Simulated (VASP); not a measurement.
# Sb3I2 (Pm-3m) in VASP: further runs

The runs below take Sb3I2 through relaxation of cell and atoms, with PBE.

All numbers are computed with VASP 6.6.1; they aren't measurements. Logs are shortened: lines on timing, memory, paths and dates and some standing lists are left out, and cuts for length are marked.

## 1. Starting point

Symmetry: Pm-3m, No. 221, cubic system. Conventional cell: a = 5.873 Å, b = 5.873 Å, c = 5.873 Å, α = 90.00°, β = 90.00°, γ = 90.00°. Around Sb (site symmetry 4/mmm) lie 2 I at 2.94 Å. I (site symmetry m-3m) is surrounded by 6 Sb at 2.94 Å. I (site symmetry m-3m) has 12 Sb at 4.15 Å as nearest neighbours.

The cell was built by a generator and needn't be a form met in nature.

## 2. Relaxation of cell and atoms, PBE

INCAR reads:

```
  PREC = Accurate
  ENCUT = 600
  EDIFF = 1E-6
  ISMEAR = -1
  SIGMA = 0.05
  LREAL = F
  LASPH = T
  NELM = 100
  ALGO = Fast
  ISIF = 3
  LWAVE = F
  LCHARG = F
  GGA = PE
  IBRION = 2
  NSW = 40
  EDIFFG = -0.01
  PSTRESS = 0
```

KPOINTS reads:

```
Automatic mesh
0
Gamma
  4 4 4
```

POSCAR reads:

```
Sb3I2
1.0
    5.8734900000      0.0000000000      0.0000000000
    0.0000000000      5.8734900000      0.0000000000
    0.0000000000      0.0000000000      5.8734900000
Sb I
3 2
Direct
    0.5000000000      0.0000000000      0.0000000000
    0.0000000000      0.5000000000      0.0000000000
    0.0000000000      0.0000000000      0.5000000000
    0.0000000000      0.0000000000      0.0000000000
    0.5000000000      0.5000000000      0.5000000000
```

Potentials or basis: VASP PAW PBE potentials, release 64 (Sb, I).

The run is started by

```console
> cat potpaw_PBE.64/Sb/POTCAR potpaw_PBE.64/I/POTCAR > POTCAR
> mpirun -np 1 vasp_std > vasp.out
```

OUTCAR:

```text
PREC = Accurate
   ENCUT = 600
   EDIFF = 1E-6
   ISMEAR = -1
   LREAL = F
   LASPH = T
   NELM = 100
   ISIF = 3
   GGA = PE
   IBRION = 2
   NSW = 40
   EDIFFG = -0.01
   PSTRESS = 0

 ion  position               nearest neighbor table
   1  0.500  0.000  0.000-   4 2.94   4 2.94
   2  0.000  0.500  0.000-   4 2.94   4 2.94
   3  0.000  0.000  0.500-   4 2.94   4 2.94
   4  0.000  0.000  0.000-   1 2.94   2 2.94   3 2.94   3 2.94   2 2.94   1 2.94
   5  0.500  0.500  0.500-

  LATTYP: Found a simple cubic cell.
 ALAT       =     5.8734900000

  Lattice vectors:

 A1 = (   5.8734900000,   0.0000000000,   0.0000000000)
 A2 = (   0.0000000000,   5.8734900000,   0.0000000000)
 A3 = (   0.0000000000,   0.0000000000,   5.8734900000)

Analysis of symmetry for initial positions (statically):
=====================================================================
 Subroutine PRICEL returns:
 Original cell was already a primitive cell.

 Routine SETGRP: Setting up the symmetry group for a
 simple cubic supercell.

 Subroutine GETGRP returns: Found 48 space group operations
 (whereof 48 operations were pure point group operations)
 out of a pool of 48 trial point group operations.

The static configuration has the point symmetry O_h .

Analysis of symmetry for dynamics (positions and initial velocities):
=====================================================================
 Subroutine PRICEL returns:
 Original cell was already a primitive cell.

 Routine SETGRP: Setting up the symmetry group for a
 simple cubic supercell.

 Subroutine GETGRP returns: Found 48 space group operations
 (whereof 48 operations were pure point group operations)
 out of a pool of 48 trial point group operations.

The dynamic configuration has the point symmetry O_h .

 Subroutine INISYM returns: Found 48 space group operations
 (whereof 48 operations are pure point group operations),
 and found     1 'primitive' translations

----------------------------------------------------------------------------------------

                                     Primitive cell

  volume of cell :     202.6230

  direct lattice vectors                    reciprocal lattice vectors
     5.873490000  0.000000000  0.000000000     0.170256526  0.000000000  0.000000000
     0.000000000  5.873490000  0.000000000     0.000000000  0.170256526  0.000000000
     0.000000000  0.000000000  5.873490000     0.000000000  0.000000000  0.170256526

  length of vectors
     5.873490000  5.873490000  5.873490000     0.170256526  0.170256526  0.170256526

  position of ions in fractional coordinates (direct lattice)
     0.500000000  0.000000000  0.000000000
     0.000000000  0.500000000  0.000000000
     0.000000000  0.000000000  0.500000000
     0.000000000  0.000000000  0.000000000
     0.500000000  0.500000000  0.500000000

  ion indices of the primitive-cell ions
   primitive index   ion index
                 1           1
                 2           2
                 3           3
                 4           4
                 5           5

----------------------------------------------------------------------------------------

 KPOINTS: Automatic mesh

Automatic generation of k-mesh.
 Grid dimensions read from file:
 generate k-points for:    4    4    4

 Generating k-lattice:
[... 51 lines left out ...]
   IBRION =      2    ionic relax: 0-MD 1-quasi-New 2-CG
   NFREE  =      1    steps in history (QN), initial steepest desc. (CG)
   ISIF   =      3    stress and relaxation
   ISYM   =      2    0-nonsym 1-usesym 2-fastsym
   POTIM  = 0.5000    time-step for ionic-motion
   TEBEG  =    0.0;   TEEND  =   0.0 temperature during run
   PSTRESS=    0.0 pullay stress
   NELECT =      29.0000    total number of electrons
   NUPDOWN=      -1.0000    fix difference up-down
   EMIN   =  10.00;   EMAX   =-10.00  energy-range for DOS
   EFERMI =   0.00;   METHOD = LEGACY
   ISMEAR =    -1;   SIGMA  =   0.05  broadening in eV -4-tet -1-fermi 0-gaus
   EFERMI_NEDOS =   21; number of points for ismear=-14 and -15
   IALGO  =     68    algorithm
   IMIX   =      4    mixing-type and parameters
     AMIX     =   0.40;   BMIX     =  1.00
     AMIX_MAG =   1.60;   BMIX_MAG =  1.00
  volume/ion in A,a.u.               =      40.52       273.47
  Fermi-wavevector in a.u.,A,eV,Ry     =   0.856337  1.618242  9.977325  0.733313
  Thomas-Fermi vector in A             =   1.973223
   LORBIT       =      0    0 simple, 1 ext, 2 COOP (PROOUT), +10 PAW based schemes
   GGA     = PE    functional components
   LHFCALC =     F    Hartree Fock is set to
   AEXX    =    0.0000 exact exchange contribution
   IVDW    =     0    specifies the selected vdW correction
   LEPSILON=     F    determine dielectric tensor
   LRPA    =     F    only Hartree local field effects (RPA)
 conjugate gradient relaxation of ions
 non-spin polarized calculation
 RMM-DIIS sequential band-by-band and
  energy-cutoff  :      600.00
  volume of cell :      202.62
 maximum number of plane-waves:      6816
 NGX is ok and might be reduce to    48
   NGX = 23   NGY = 23   NGZ = 23

--------------------------------------- Ionic step        1  -------------------------------------------

 number of electron      28.9999996 magnetization

 Free energy of the ion-electron system (eV)
  ---------------------------------------------------
  ext. energy  EPLUGINS =         0.00000000
  ---------------------------------------------------
  free energy    TOTEN  =       -10.52654578 eV

  energy without entropy =      -10.45778637  energy(sigma->0) =      -10.49216608

------------------------ aborting loop because EDIFF is reached ----------------------------------------

  FORCE on cell =-STRESS in cart. coord.  units (eV):
  Direction    XX          YY          ZZ          XY          YZ          ZX
  --------------------------------------------------------------------------------------
  -------------------------------------------------------------------------------------
  Total        0.5486318      0.5486318      0.5486318     -0.0000000     -0.0000000      0.0000000
  in kB        4.3381326      4.3381326      4.3381326     -0.0000000     -0.0000000      0.0000000
  external PRESSURE =       4.3381326 kB  Pullay stress =       0.0000000 kB

 VOLUME and BASIS-vectors are now :
 -----------------------------------------------------------------------------
  energy-cutoff  :      600.00
  volume of cell :      202.62
      direct lattice vectors                 reciprocal lattice vectors
     5.873490000  0.000000000  0.000000000     0.170256526  0.000000000  0.000000000
     0.000000000  5.873490000  0.000000000     0.000000000  0.170256526  0.000000000
     0.000000000  0.000000000  5.873490000     0.000000000  0.000000000  0.170256526

 POSITION                                       TOTAL-FORCE (eV/Angst)
 -----------------------------------------------------------------------------------
      2.93675      0.00000      0.00000         0.000000      0.000000      0.000000
      0.00000      2.93675      0.00000         0.000000      0.000000      0.000000
      0.00000      0.00000      2.93675         0.000000      0.000000      0.000000
      0.00000      0.00000      0.00000         0.000000      0.000000      0.000000
      2.93675      2.93675      2.93675         0.000000      0.000000      0.000000
 -----------------------------------------------------------------------------------
    total drift:                               -0.000000     -0.000000      0.000000

  FREE ENERGIE OF THE ION-ELECTRON SYSTEM (eV)
  ---------------------------------------------------
  free  energy   TOTEN  =       -10.5265457835 eV

  energy  without entropy=      -10.4577863713  energy(sigma->0) =      -10.49216608

--------------------------------------- Ionic step        2  -------------------------------------------

 number of electron      28.9999995 magnetization

 Free energy of the ion-electron system (eV)
  ---------------------------------------------------
  ext. energy  EPLUGINS =         0.00000000
  ---------------------------------------------------
  free energy    TOTEN  =       -10.53124684 eV

  energy without entropy =      -10.46197915  energy(sigma->0) =      -10.49661300

 E-fermi :   3.6300     XC(G=0):  -8.2521

 val. band max:        3.6037445956   @ k =   0.5000   0.2500   0.2500
 cond. band min:       3.6615024843   @ k =   0.5000   0.0000   0.0000
 fundamental gap:      0.0577578887
 Fermi energy:         3.6299578780

 k-point     1 :       0.0000    0.0000    0.0000
  band No.  band energies     occupation
      1     -11.2186      2.00000
      2      -8.0758      2.00000
      3      -4.6089      2.00000
      4      -4.6089      2.00000
      5      -4.2336      2.00000
      6      -2.3457      2.00000
[... 187 lines left out ...]
      5      -5.6252      2.00000
      6       0.6835      2.00000
[... 10 lines left out ...]
     17       3.7167      0.30018
     18       5.0494      0.00000

------------------------ aborting loop because EDIFF is reached ----------------------------------------

  FORCE on cell =-STRESS in cart. coord.  units (eV):
  Direction    XX          YY          ZZ          XY          YZ          ZX
  --------------------------------------------------------------------------------------
  -------------------------------------------------------------------------------------
  Total        0.0492836      0.0492836      0.0492836      0.0000000      0.0000000     -0.0000000
  in kB        0.3835710      0.3835710      0.3835710      0.0000000      0.0000000     -0.0000000
  external PRESSURE =       0.3835710 kB  Pullay stress =       0.0000000 kB

 VOLUME and BASIS-vectors are now :
 -----------------------------------------------------------------------------
  energy-cutoff  :      600.00
  volume of cell :      205.86
      direct lattice vectors                 reciprocal lattice vectors
     5.904581263 -0.000000000  0.000000000     0.169360020  0.000000000 -0.000000000
    -0.000000000  5.904581263  0.000000000     0.000000000  0.169360020  0.000000000
     0.000000000 -0.000000000  5.904581263    -0.000000000 -0.000000000  0.169360020

 POSITION                                       TOTAL-FORCE (eV/Angst)
 -----------------------------------------------------------------------------------
      2.95229     -0.00000      0.00000        -0.000000     -0.000000      0.000000
     -0.00000      2.95229      0.00000         0.000000     -0.000000      0.000000
      0.00000     -0.00000      2.95229        -0.000000      0.000000      0.000000
      0.00000      0.00000      0.00000        -0.000000     -0.000000      0.000000
      2.95229      2.95229      2.95229         0.000000      0.000000      0.000000
 -----------------------------------------------------------------------------------
    total drift:                               -0.000000     -0.000000      0.000000

  FREE ENERGIE OF THE ION-ELECTRON SYSTEM (eV)
  ---------------------------------------------------
  free  energy   TOTEN  =       -10.5312468378 eV

  energy  without entropy=      -10.4619791537  energy(sigma->0) =      -10.49661300

 reached required accuracy - stopping structural energy minimisation
```

Run time: 56 s. Hardware: 1 thread of Intel Xeon Platinum 8488C (Sapphire Rapids), shared host; peak memory 0.34 GiB.

What came out:

```
Free energy                            : -10.5312 eV
Relaxed volume                         : 41.17 Å³/atom
Relaxed cell                           : a = 5.905 Å, b = 5.905 Å, c = 5.905 Å, α = 90.00°, β = 90.00°, γ = 90.00°
Space group after relaxing (to 0.05 Å) : Pm-3m (No. 221)
Energy gained by relaxing              : 0.9 meV/atom
Ionic steps                            : 2
Pressure after relaxing                : 0.0 GPa
Band gap on the k mesh                 : none (metal or under the smearing width)
```

The path:
| step | energy change (eV) | largest force (eV/Å) | pressure (GPa) | volume (Å³) |
| --- | --- | --- | --- | --- |
| 1 | 0.0000 | 0.0000 | 0.43 | 202.62 |
| 2 | -0.0047 | 0.0000 | 0.04 | 205.86 |

Final structure:
```cif
data_structure
_symmetry_space_group_name_H-M 'P 1'
_symmetry_Int_Tables_number 1
_cell_length_a 5.9046
_cell_length_b 5.9046
_cell_length_c 5.9046
_cell_angle_alpha 90.000
_cell_angle_beta 90.000
_cell_angle_gamma 90.000
_cell_volume 205.86
loop_
_atom_site_label
_atom_site_type_symbol
_atom_site_fract_x
_atom_site_fract_y
_atom_site_fract_z
_atom_site_occupancy
Sb1 Sb 0.50000 0.00000 0.00000 1
Sb2 Sb 0.00000 0.50000 0.00000 1
Sb3 Sb 0.00000 0.00000 0.50000 1
I1 I 0.00000 0.00000 0.00000 1
I2 I 0.50000 0.50000 0.50000 1
```

Levels at points of the mesh, in eV from the Fermi level:
```csv
k point,band 10,band 11,band 12,band 13,band 14,band 15,band 16,band 17,band 18
"(0.00, 0.00, 0.00)",-1.94,-1.94,0.15,0.15,0.15,0.83,0.83,0.83,3.80
"(0.50, 0.00, 0.00)",-2.00,-1.59,-0.29,-0.18,-0.16,0.03,0.03,0.03,0.03
"(0.50, 0.50, 0.00)",-2.09,-1.89,-1.63,-0.66,-0.66,-0.39,-0.11,0.72,0.72
"(0.50, 0.50, 0.50)",-2.43,-2.43,-0.37,-0.37,-0.08,-0.08,-0.08,0.09,1.42
```

Caveat: an odd number of electrons without spin polarisation forces a metal; a magnetic or distorted state may lie lower.

## 3. Relaxation of cell and atoms, PBE, target pressure 2 GPa, at which the enthalpy is minimised

INCAR, as its differences from that of step 2:

```diff
@@ -16,2 +16,2 @@
   EDIFFG = -0.01
-  PSTRESS = 0
+  PSTRESS = 20
```

KPOINTS is that of step 2.

POSCAR is that of step 2.

Potentials or basis: VASP PAW PBE potentials, release 64 (Sb, I).

The run is started by

```console
> cat potpaw_PBE.64/Sb/POTCAR potpaw_PBE.64/I/POTCAR > POTCAR
> mpirun -np 1 vasp_std > vasp.out
```

Run time: 72 s. Hardware: 1 thread of Intel Xeon Platinum 8488C (Sapphire Rapids), shared host; peak memory 0.35 GiB.

It converged, with:

- Free energy: -10.4487 eV
- Relaxed volume: 38.41 Å³/atom
- Relaxed cell: a = 5.770 Å, b = 5.770 Å, c = 5.770 Å, α = 90.00°, β = 90.00°, γ = 90.00°
- Space group after relaxing (to 0.05 Å): Pm-3m (No. 221)
- Energy change on relaxing (the enthalpy is what falls): +15.6 meV/atom
- Ionic steps: 3
- Pressure after relaxing: 2.0 GPa
- Band gap on the k mesh: none (metal or under the smearing width)

The path:
```
step  energy change (eV)  largest force (eV/Å)  pressure (GPa)  volume (Å³)
   1              0.0000                0.0000            0.43       202.62
   2              0.0888                0.0000            2.15       191.23
   3              0.0779                0.0000            2.00       192.07
```

Final structure:
```yaml
crystal:
  lattice:
    - [5.76974, 0.00000, 0.00000]
    - [0.00000, 5.76974, 0.00000]
    - [0.00000, 0.00000, 5.76974]
  atoms:
    - { symbol: Sb, position: [0.50000, 0.00000, 0.00000] }
    - { symbol: Sb, position: [0.00000, 0.50000, 0.00000] }
    - { symbol: Sb, position: [0.00000, 0.00000, 0.50000] }
    - { symbol: I, position: [0.00000, 0.00000, 0.00000] }
    - { symbol: I, position: [0.50000, 0.50000, 0.50000] }
```

Levels at points of the mesh, in eV from the Fermi level:
| k point | band 11 | band 12 | band 13 | band 14 | band 15 | band 16 | band 17 | band 18 |
| --- | --- | --- | --- | --- | --- | --- | --- | --- |
| (0.00, 0.00, 0.00) | -2.13 | 0.15 | 0.15 | 0.15 | 0.94 | 0.94 | 0.94 | 3.64 |
| (0.50, 0.00, 0.00) | -1.72 | -0.38 | -0.17 | -0.15 | 0.01 | 0.01 | 0.02 | 0.02 |
| (0.50, 0.50, 0.00) | -2.10 | -1.79 | -0.79 | -0.79 | -0.45 | -0.02 | 0.82 | 0.82 |
| (0.50, 0.50, 0.50) | -2.33 | -0.42 | -0.42 | -0.07 | -0.07 | -0.07 | 0.26 | 1.58 |

Caveat: the cell is relaxed towards a set pressure, so the enthalpy falls and the energy may rise; an odd number of electrons without spin polarisation forces a metal; a magnetic or distorted state may lie lower. The run has no spin-orbit coupling, so splittings on I, Sb are missing.

The «fundamental gap» in VASP's log is the distance between the sampled levels on either side of the Fermi energy, which even a metal has on a finite mesh.

Follow-up:

The output of the VASP runs behind these results holds a warning:

```
Your highest band is occupied at some k-points! Unless you are
performing a calculation for an insulator or semiconductor, without
unoccupied bands, you have included TOO FEW BANDS!! Please increase
the parameter NBANDS in file INCAR to ensure that the highest band
is unoccupied at all k-points. It is always recommended to include
a few unoccupied bands to accelerate the convergence of
molecular-dynamics runs (even for insulators or semiconductors),
since the presence of unoccupied bands improves wavefunction
prediction and helps to suppress 'band-crossings'.
```

With so few bands the highest one wasn't always empty. A run without an empty band can't tell whether further states should be occupied, and if they should, its results are off.

The runs in the next table were repeated with the change shown and all else as before. The warning no longer appears.

| run | change | quantity | first run | second run |
| --- | --- | --- | --- | --- |
| Sb3I2, PBE, 4×4×4 mesh, PSTRESS 20 | NBANDS default → 26 | energy per atom, σ → 0 (eV) | -2.0832 | -2.0833 |
| Sb3I2, PBE, 4×4×4 mesh, PSTRESS 0 | NBANDS default → 26 | relaxed volume per atom (Å³) | 41.17 | 41.18 |

The values in the table hardly move, which could only be known by checking.

All runs used VASP 6.6.1, the later ones in a build with local bug fixes. The second runs took 73 s to 102 s each on one core of an Intel Xeon, on a shared host.
